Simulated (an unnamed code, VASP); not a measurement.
# HfS2: VASP beside the unnamed code, part 2 of 2

Wanted: the spread between two codes on one cell, functional and k mesh.  The cell is taken from a series of runs on this material, whose earlier steps may have relaxed or scaled it; both programs get it as it stands.

VASP 6.6.1 and the unnamed code.

So far: The structure; VASP: dielectric response, PBE.

## (3) the unnamed code: dielectric response, PBE

Level of this step: the unnamed code beside VASP: Kohn-Sham DFT, plane waves, PBE (unnamed code).

The unnamed code runs on its default PAW (the set named soft_2) files.

The same cell, functional and mesh now go to the unnamed code, which takes its cutoff from its data sets.

input.yaml reads:

```yaml
crystal:
  lattice:
    - [3.6470469358, 0.0, 0.0]
    - [-1.8235234679, 3.1584352952, 0.0]
    - [0.0, 0.0, 6.6137491155]
  atoms:
    - { symbol: Hf, position: [0.0, 0.0, 0.0] }
    - { symbol: S, position: [0.66666667, 0.33333333, 0.7819322639] }
    - { symbol: S, position: [0.33333333, 0.66666667, 0.2180677361] }
hamiltonian:
  xc: pbe
  pseudopotentials: { kind: paw }
kpoints:
  mp_grid: { grid: [7, 7, 4] }
scf:
  occupations: { method: fixed }
dielectric:
  method: response
```

Started as:

```bash
> dft run input.yaml --threads 2 --pin off --max-ram 4608MiB --backend cpu --events-out ev --progress --plain --runs-dir out
```

Numbers of over 12 decimals in the logs are rounded to 6 here.

Output:

```text
Engine: dft, aarch64-unknown-linux-gnu
Pseudopotentials: kind: paw
Pseudopotential: Hf, paw, valence charge 26, recommended cutoff 420 eV (normal), Hf.paw
Pseudopotential: S, paw, valence charge 6, recommended cutoff 420 eV (normal), S.paw
Functional definition: PBE
  parameter kappa = 0.804
  parameter beta = 0.066725
  exchange = pbe_x(kappa = kappa, mu = beta*pi^2/3)
  correlation = pbe_c(beta = beta)
Crystal: 3 atoms, lattice volume = 76.184 Å³
Basis set: ecut = 420 eV, 1487 PW (Γ), exchange–correlation on 50×50×90 points (8 copies of the dense FFT grid, shifted against one another)
Bands: 23, of which v1, the nominal top of the filled ones, is band 19 counted from 1 (18 counted from 0)
Symmetry: 12 space group operations
k-points: 60 of 196 (irreducible under 2 space group operations, time reversal used)
Non-local potential: Hf, projectors of the file, l = 0: 3, l = 1: 2, l = 2: 2, l = 3: 3
Non-local potential: S, projectors of the file, l = 0: 2, l = 1: 2, l = 2: 2
PAW form: soft (Blöchl's): semilocal exchange-correlation on the pseudo side does not see the compensation charge
PAW one-centre angular grid: Hf, 590 points (default); XC on 64 Gauss nodes
PAW one-centre angular grid: S, 110 points (default); XC on 64 Gauss nodes
Initial density: superposition of atomic densities (neutral atoms: chi_scale 0, normalization atom), corrected by the library's trained network
Initial wavefunctions: pseudopotential atomic-orbital guess
Functional: x = pbe(κ = 0.804, μ = 0.219515), c = pbe(β = 0.066725)
SCF iter   1: F=—  HF=-17530.208185 eV  |F-HF|=—  |Δ(HF+E_count)|=         —  Δρ=1.41e-3  dr2=2.00e-3  ethr=1.77e-3  ⟨swp⟩=5.0  Hψ=5319  notcnv=0  defer=104
preconditioner: auto → Resta (q_TF=auto, 2.430 Å⁻¹)  ε∞=5.0  [insulator: Δε(μ)=1.272 eV  Ē_g=11.693 eV  n_scr=22 (ndim 8)  ℏωp=23.3 eV  f_vac=0.193  ε∞_Penn≈5.0]
SCF iter   2: F=—  HF=-17530.207304 eV  |F-HF|=—  |Δ(HF+E_count)|=   8.81e-4  Δρ=8.43e-4  dr2=4.57e-4  ethr=5.26e-6  ⟨swp⟩=2.0  Hψ=3013  notcnv=0  defer=120
SCF iter   3: F=—  HF=-17530.207567 eV  |F-HF|=—  |Δ(HF+E_count)|=   2.62e-4  Δρ=2.25e-4  dr2=1.28e-4  ethr=1.20e-6  ⟨swp⟩=2.1  Hψ=1905  notcnv=0  defer=118
SCF iter   4: F=—  HF=-17530.207584 eV  |F-HF|=—  |Δ(HF+E_count)|=   1.76e-5  Δρ=7.69e-5  dr2=1.00e-5  ethr=3.38e-7  ⟨swp⟩=2.0  Hψ=2254  notcnv=0  defer=38
SCF iter   5: F=—  HF=-17530.207582 eV  |F-HF|=—  |Δ(HF+E_count)|=   2.39e-6  Δρ=6.70e-5  dr2=6.00e-6  ethr=2.64e-8  ⟨swp⟩=2.0  Hψ=2398  notcnv=0  defer=2
SCF iter   6: F=—  HF=-17530.207594 eV  |F-HF|=—  |Δ(HF+E_count)|=   1.26e-5  Δρ=1.67e-5  dr2=4.01e-7  ethr=1.58e-8  ⟨swp⟩=2.0  Hψ=2229  notcnv=0  defer=5
SCF iter   7: F=—  HF=-17530.207593 eV  |F-HF|=—  |Δ(HF+E_count)|=   1.87e-6  Δρ=7.49e-6  dr2=8.00e-8  ethr=1.05e-9  ⟨swp⟩=2.0  Hψ=2212  notcnv=0
SCF iter   8: F=—  HF=-17530.207593 eV  |F-HF|=—  |Δ(HF+E_count)|=   4.15e-8  Δρ=1.44e-6  dr2=2.51e-9  ethr=2.11e-10  ⟨swp⟩=2.5  Hψ=2247  notcnv=0
SCF iter   9: F=—  HF=-17530.207593 eV  |F-HF|=—  |Δ(HF+E_count)|=   2.35e-9  Δρ=5.10e-7  dr2=3.43e-10  ethr=6.60e-12  ⟨swp⟩=2.1  Hψ=2351  notcnv=0
SCF iter  10: F=-17530.207593 eV  HF=-17530.207593 eV  |F-HF|=7.28e-12  |Δ(HF+E_count)|=  3.27e-10  Δρ=9.52e-8  dr2=1.16e-11  ethr=1.00e-12  ⟨swp⟩=4.2  Hψ=4468  notcnv=0
SCF 1 converged in 10 iterations: F = -17530.207593 eV  dr2 = 1.16e-11
  greatest PAW one-centre occupation: 0.999 electrons in one spin orbital (limit 2), on the Hf atom at site 0 (counted from 0), in its partial waves of l = 0
NSCF: frozen V_eff on 6 k-points
DFPT response loops at Γ: preconditioner auto → none (the input reference at scf.mixing.eps_inf says where Resta's filter doesn't serve); β = 0.50; Broyden in place of MSR1
── the response to a field inside a basis, on 12×12×6 k-points: an SCF that follows is theirs, and a resumed run solves both again ──
Bands: 20, of which v1, the nominal top of the filled ones, is band 19 counted from 1 (18 counted from 0)
k-points: 234 of 864 (irreducible under 4 space group operations)
Initial density: handed on by an earlier stage of this run
Initial wavefunctions: pseudopotential atomic-orbital guess (no wavefunctions were taken with the density)
Eigensolver: Dense (234 Hₖ)
SCF iter   1: F=—  HF=-17530.207250 eV  |F-HF|=—  |Δ(HF+E_count)|=         —  Δρ=2.00e-4  dr2=3.56e-5  ethr=1.00e-1
preconditioner: auto → Resta (q_TF=auto, 2.430 Å⁻¹)  ε∞=6.4  [insulator: Δε(μ)=1.304 eV  Ē_g=10.049 eV  n_scr=22 (ndim 8)  ℏωp=23.3 eV  f_vac=0.191  ε∞_Penn≈6.4]
SCF iter   2: F=—  HF=-17530.207243 eV  |F-HF|=—  |Δ(HF+E_count)|=   7.17e-6  Δρ=9.83e-5  dr2=5.22e-6  ethr=9.37e-8
SCF iter   3: F=—  HF=-17530.207243 eV  |F-HF|=—  |Δ(HF+E_count)|=   2.67e-7  Δρ=3.52e-5  dr2=4.75e-7  ethr=1.37e-8
SCF iter   4: F=-17530.207243 eV  HF=-17530.207243 eV  |F-HF|=4.21e-8  |Δ(HF+E_count)|=   6.69e-8  Δρ=1.41e-5  dr2=9.91e-8  ethr=1.25e-9
SCF 1 converged in 4 iterations: F = -17530.207243 eV  dr2 = 9.91e-8
DFPT response loops at Γ: mixed as the last ones told, above
SCF converged after 10 iterations
Free energy (F): -17530.207593 eV
Harris-Foulkes:  -17530.207593 eV  (|F-HF|=7.28e-12)
Internal energy: -17530.207593 eV  (E = F + TS)
E sigma→0 (E₀):  -17530.207593 eV
Fermi energy:    7.077667 eV
--- Per-component energies (eV) ---
  E_band       = -279.482021
  E_kinetic    = 633.458611
  E_local      = -9244.265861  (includes V_loc(G=0)·N_el)
  E_nonlocal   = -1186.965235
  E_hartree    = 4271.546183
  E_xc         = -493.738328
  E_vxc        = -440.276669  (∫ρ·V_xc dr)
  E_paw        = -8127.263100  (= ΣΔE_a)
  E_vpaw       = 1415.474993  (= ΣTr[D̂ρ^β])
  E_aug_tail   = 0.000002  (compensation charges beyond the density's cutoff)
  E_ewald      = -3382.979863
  E_smearing   = -0.000000  (= −TS)
  E_closure    = 0.000000  (closes the sum)
  Σ components = -17530.207593   (vs F -17530.207593, Δ=0.00e0)
--- Band table (eV; the first three rows and the last of 60) ---
  k-point 0: bands = [... 15 lower, 4.4397, 6.7050, 7.0777, 7.0777, 9.1407, 9.1407, 9.7861, 12.3784]
  k-point 1: bands = [... 15 lower, 4.4435, 6.2557, 7.0636, 7.0636, 9.1360, 9.1360, 9.9291, 12.7929]
  k-point 2: bands = [... 15 lower, 4.4474, 5.8103, 7.0496, 7.0496, 9.1312, 9.1312, 10.0198, 12.8527]
  k-point 59: bands = [... 15 lower, 4.5988, 4.8655, 5.3171, 6.0454, 9.2374, 10.2963, 11.2576, 12.4225]
--- Dielectric response (ions clamped): 3 representative field directions + reference, inside a basis on a mesh of 864 k-points (Σ response iterations 15) ---
  ε∞ (high-frequency dielectric tensor):
        8.958443     0.000000     0.000000
        0.000000     8.958443     0.000000
        0.000000     0.000000     3.538160
  Born effective charges Z* (e; rows j = field, columns β = displacement):
    site 0:
         6.71152   -0.00000    0.00000
         0.00000    6.71152    0.00000
         0.00000    0.00000    1.41818
    site 1:
        -3.35576    0.00000   -0.00000
        -0.00000   -3.35576   -0.00000
        -0.00000   -0.00000   -0.70909
    site 2:
        -3.35576    0.00000   -0.00000
        -0.00000   -3.35576   -0.00000
        -0.00000   -0.00000   -0.70909
  Z* charge neutrality: 2.703e-3 e pre-enforcement
  solved inside a basis spanned on kpoints, on 12×12×6 k-points, its susceptibility summed on 14×14×8: ε∞ is read to err by 3.6e-2, Z* by 4.2e-2 e (field_mesh: kpoints solves on kpoints); Z* is corrected for what the basis lacks
```

It took 77 s on 2 threads of Arm Neoverse V2, shared host; peak memory 1.3 GiB.

## (4) Differences

Known differences besides the PAW data sets themselves: fixed occupations in the unnamed code, narrow Gaussian smearing in VASP; VASP's response is taken on the typed mesh, the unnamed code refines its own for the field response alone; the data sets hold 38 valence electrons in the unnamed code (default PAW (the set named soft_2) files) and 22 in VASP; the cutoff is 420 eV in the unnamed code and 400 eV in VASP. Total energies have different zeros and are not compared.

Compared:

```tsv
quantity	unnamed code	VASP	difference
ε∞ xx	8.96	9.79	-8.46 %
ε∞ yy	8.96	9.79	-8.46 %
ε∞ zz	3.54	3.54	+0.09 %
Born charge of Hf1 (mean of the diagonal) (e)	4.95	5.18	-0.23
Born charge of S2 (mean of the diagonal) (e)	-2.47	-2.59	+0.12
```

## (5) Further runs

The difference is large enough to ask for its cause, so further runs change the set-up of one program at a time, as the table lists.

```tsv
run	difference in ε∞ xx (%)
as above	-8.5
VASP with the data sets Hf_sv_GW and S_GW and a cutoff of 520 eV	-8.7
VASP with the data sets Hf_pv and S_h and a cutoff of 650 eV	-8.5
```

## (6) VASP: single point, PBE

A single point gives forces, pressure and levels at one fixed geometry, so differences don't come from the geometry; what else differs is listed under the comparison.

INCAR reads:

```
SYSTEM = HfS2
PREC = Accurate
ENCUT = 400
EDIFF = 1E-06
NELM = 100
ISMEAR = 0
SIGMA = 0.05
LREAL = .FALSE.
ALGO = Normal
GGA = PE
NBANDS = 17
LASPH = .TRUE.
LORBIT = 11
LWAVE = .FALSE.
LCHARG = .FALSE.
KPAR = 2
ISIF = 2
```

POSCAR reads:

```
HfS2
1.0
    3.6470469358      0.0000000000      0.0000000000
   -1.8235234679      3.1584352952      0.0000000000
    0.0000000000      0.0000000000      6.6137491155
Hf S
1 2
Direct
    0.0000000000      0.0000000000      0.0000000000
    0.6666666700      0.3333333300      0.7819322639
    0.3333333300      0.6666666700      0.2180677361
```

KPOINTS reads:

```
Automatic mesh
0
Gamma
6 6 3
0 0 0
```

PAW data sets: Hf_pv and S (PBE family, release 64).

Started as:

```bash
> mpirun -np 2 vasp_std
```

Output:

```text
[... set-up lines as in an earlier step ...]
 entering main loop
       N       E                     dE             d eps       ncg     rms          rms(c)
DAV:   1     0.826840525636E+02    0.82684E+02   -0.94914E+03   594   0.915E+02
DAV:   2    -0.196405905895E+02   -0.10232E+03   -0.99265E+02   785   0.217E+02
DAV:   3    -0.247296285257E+02   -0.50890E+01   -0.50759E+01   767   0.437E+01
DAV:   4    -0.247999551047E+02   -0.70327E-01   -0.70263E-01   851   0.595E+00
[...]
DAV:  12    -0.229202025192E+02   -0.97752E-05   -0.31703E-05   712   0.320E-02    0.328E-02
DAV:  13    -0.229202071498E+02   -0.46306E-05   -0.10132E-05   669   0.179E-02    0.139E-02
DAV:  14    -0.229202076860E+02   -0.53615E-06   -0.12968E-06   656   0.764E-03
   1 F= -.22920208E+02 E0= -.22920208E+02  d E =-.693838E-22
```

Parts of OUTCAR (step 6):

```text
  Total        0.0083988      0.0083988      0.0231335      0.0000000     -0.0000000      0.0000000
  in kB        0.1766312      0.1766312      0.4865092      0.0000000     -0.0000000      0.0000000
  external PRESSURE =       0.2799239 kB  Pullay stress =       0.0000000 kB

 POSITION                                       TOTAL-FORCE (eV/Angst)
 -----------------------------------------------------------------------------------
      0.00000      0.00000      0.00000        -0.000000      0.000000      0.000000
      1.82352      1.05281      5.17150        -0.000000     -0.000000      0.002179
     -0.00000      2.10562      1.44225         0.000000      0.000000     -0.002179
 -----------------------------------------------------------------------------------
    total drift:                                0.000000      0.000000     -0.000000

  FREE ENERGIE OF THE ION-ELECTRON SYSTEM (eV)
  ---------------------------------------------------
  free  energy   TOTEN  =       -22.9202076860 eV

  energy  without entropy=      -22.9202076860  energy(sigma->0) =      -22.92020769

[... 1 part as in an earlier step ...]

[... 2 further parts left out ...]
[key lines of the parts left out:]
E-fermi :   2.3408
```

The run ends at a pressure of 0.03 GPa, with forces up to 0.0022 eV/Å.

## (7) the unnamed code: single point, PBE

The same cell, functional, mesh and smearing now go to the unnamed code, which takes its cutoff from its data sets.

The cell is taken from a series of runs on this material, whose earlier steps may have relaxed or scaled it; both programs get it as it stands.

input.yaml, the sections that differ from step 3:

```yaml
kpoints:
  mp_grid: { grid: [6, 6, 3] }
scf:
  occupations: { method: gaussian, width: 0.05 }
  n_extra_bands: 4
output:
  forces: true
  stress: true
  eigenvalues: true
# crystal, hamiltonian: as in step 3
# dielectric: removed
```

Started as:

```bash
> dft run input.yaml --threads 2 --pin off --max-ram 4608MiB --backend cpu --events-out ev --progress --plain --runs-dir out
```

Output:

```text
[...]
Crystal: 3 atoms, lattice volume = 76.184 Å³
Basis set: ecut = 420 eV, 1487 PW (Γ), exchange–correlation on 50×50×90 points (8 copies of the dense FFT grid, shifted against one another)
Bands: 23, of which v1, the nominal top of the filled ones, is band 19 counted from 1 (18 counted from 0)
Symmetry: 12 space group operations
[...]
k-points: 17 of 108
[...]
P = ⅓ Tr σ = 0.5411 GPa (5.411 kbar)
--- Band table (eV; the first three rows and the last of 17) ---
  k-point 0: bands = [... 15 lower, 4.4406, 6.7072, 7.0803, 7.0803, 9.1389, 9.1389, 9.7842, 12.3798]
  k-point 1: bands = [... 15 lower, 4.4464, 6.0375, 7.0592, 7.0592, 9.1318, 9.1318, 9.9775, 12.8226]
  k-point 2: bands = [... 15 lower, 4.5900, 5.5646, 6.4981, 6.8959, 9.0371, 9.8946, 10.2535, 12.1450]
  k-point 16: bands = [... 15 lower, 3.6563, 5.2748, 5.2748, 5.2792, 9.8622, 10.6501, 10.6501, 13.0824]
[key lines of the parts left out:]
SCF converged after 7 iterations
Free energy (F): -17530.201222 eV
Fermi energy:    7.711820 eV
```

The job ended after 1.3 s (2 threads of Arm Neoverse V2, shared host; peak memory 0.33 GiB).

The run ends at a pressure of 0.54 GPa, with forces up to 0.062 eV/Å.

## (8) Differences

Compared:

```tsv
quantity	unnamed code	VASP	difference
pressure (GPa)	0.54	0.03	+0.51
gap on the k mesh (eV)	1.265	1.279	-0.014
```

At this near-relaxed geometry the largest component of a force difference is 64 meV/Å.

## (9) Looking for the cause

The difference is large enough to ask for its cause, so further runs change the set-up of one program at a time, as the table lists.

```tsv
run	r.m.s. force difference (meV/Å)
as above	30
VASP with the data sets Hf_sv_GW and S_GW and a cutoff of 520 eV	3.4
VASP with the data sets Hf_pv and S_h and a cutoff of 650 eV	30
```

## (10) Results

```yaml
difference_in_eps_infinity_xx_dielectric_response_pbe: -8.5 %
r_m_s_force_difference_single_point_pbe: 30 meV/Å
difference_in_pressure_single_point_pbe: 0.51 GPa
```

**Reading.** The r.m.s. force difference is 30 meV/Å (single point, PBE), beyond the 12 meV/Å picked in this series as the mark of a large difference. For dielectric response, PBE: no further run halves the difference in ε∞ xx. For single point, PBE: with VASP with the data sets Hf_sv_GW and S_GW and a cutoff of 520 eV the r.m.s. force difference shrinks in size, from 30 to 3.4 meV/Å. Differences of this kind measure data sets and numerical settings, not the functional's error against experiment.

## Rerun: too coarse a k mesh for the dielectric tensor

The main run discussed here is from an earlier part, so its input isn't shown above.

The dielectric tensor of VASP's dielectric run of HfS2 at PBE with ENCUT = 400 comes from a 7×7×4 mesh. It converges far more slowly with the k mesh than the energy does, because the transitions with the least energy weigh most and often lie in a small part of the zone. VASP doesn't warn of that, so only denser meshes can show it.

The rerun has a denser mesh. Changes to INCAR:

```diff
-KPAR = 2
+KPAR = 8
```

KPOINTS:

```
Automatic mesh
0
Gamma
14 14 8
0 0 0
```

KPAR shares the k points among the ranks. Before and after:

| run | k mesh | ε∞ xx | ε∞ zz |
| --- | --- | --- | --- |
| first run | 7×7×4 | 9.787 | 3.535 |
| the same again | 7×7×4 | 9.787 | 3.535 |
| test | 11×11×6 | 9.001 | 3.531 |
| rerun | 14×14×8 | 8.915 | 3.531 |

The last two rows agree within 0.087 in ε∞, so these results are converged in this setting to about that. The first run was on 2 MPI ranks of AMD EPYC 7R43 (Zen 3), shared host. The new runs used another build of VASP 6.6.1, on 8 MPI ranks of AMD EPYC (Zen 3) in a virtual machine, shared host.

The same test was made on these other runs of the study:

| run | quantity | first | rerun |
| --- | --- | --- | --- |
| PBE dielectric run, Hf_sv_GW + S_GW, rerun on 14×14×8 | ε∞ zz | 3.541 | 3.536 |
| PBE dielectric run, Hf_pv + S_h, rerun on 14×14×8 | ε∞ xx | 9.787 | 8.915 |
|  | ε∞ zz | 3.536 | 3.531 |

ε∞ xx goes from 9.787 to 8.915 (-8.9 %). These values supersede the first ones. Other numbers and conclusions that rest on the first run may be off too.

Beside the unnamed code, whose run is unchanged and keeps its own mesh (differences are the unnamed code less VASP):

| quantity | unnamed code | VASP, first | VASP, rerun | difference, first | difference, rerun |
| --- | --- | --- | --- | --- | --- |
| ε∞ xx, PBE dielectric run, Hf_pv + S | 8.958 | 9.787 | 8.915 | -0.828 | +0.044 |
| ε∞ zz, PBE dielectric run, Hf_pv + S | 3.538 | 3.535 | 3.531 | +0.003 | +0.008 |
| mean Born charge of the first Hf (e), PBE dielectric run, Hf_pv + S | 4.947 | 5.180 | 4.953 | -0.233 | -0.006 |
| mean Born charge of the first S (e), PBE dielectric run, Hf_pv + S | -2.474 | -2.590 | -2.476 | +0.116 | +0.003 |
| ε∞ zz, PBE dielectric run, Hf_sv_GW + S_GW | 3.538 | 3.541 | 3.536 | -0.002 | +0.002 |
| ε∞ xx, PBE dielectric run, Hf_pv + S_h | 8.958 | 9.787 | 8.915 | -0.828 | +0.044 |
| ε∞ zz, PBE dielectric run, Hf_pv + S_h | 3.538 | 3.536 | 3.531 | +0.002 | +0.007 |
| mean Born charge of the first S (e), PBE dielectric run, Hf_pv + S_h | -2.474 | -2.587 | -2.475 | +0.114 | +0.001 |

The rerun lies closer to the unnamed code in some rows, and farther from it in others.

[Lines on the potential files, build, host, timing and source positions are cut from VASP's logs without a mark.]

[Logs are printed without paths, hosts, clocks, repeated set-up lines and the standing remarks that a program may print on its own settings, such as how far it seeks lower states.]

[Hosts, paths, dates, database ids (printed as entryN), source tags and the programs' standing remarks are cut or masked in the printed files.]
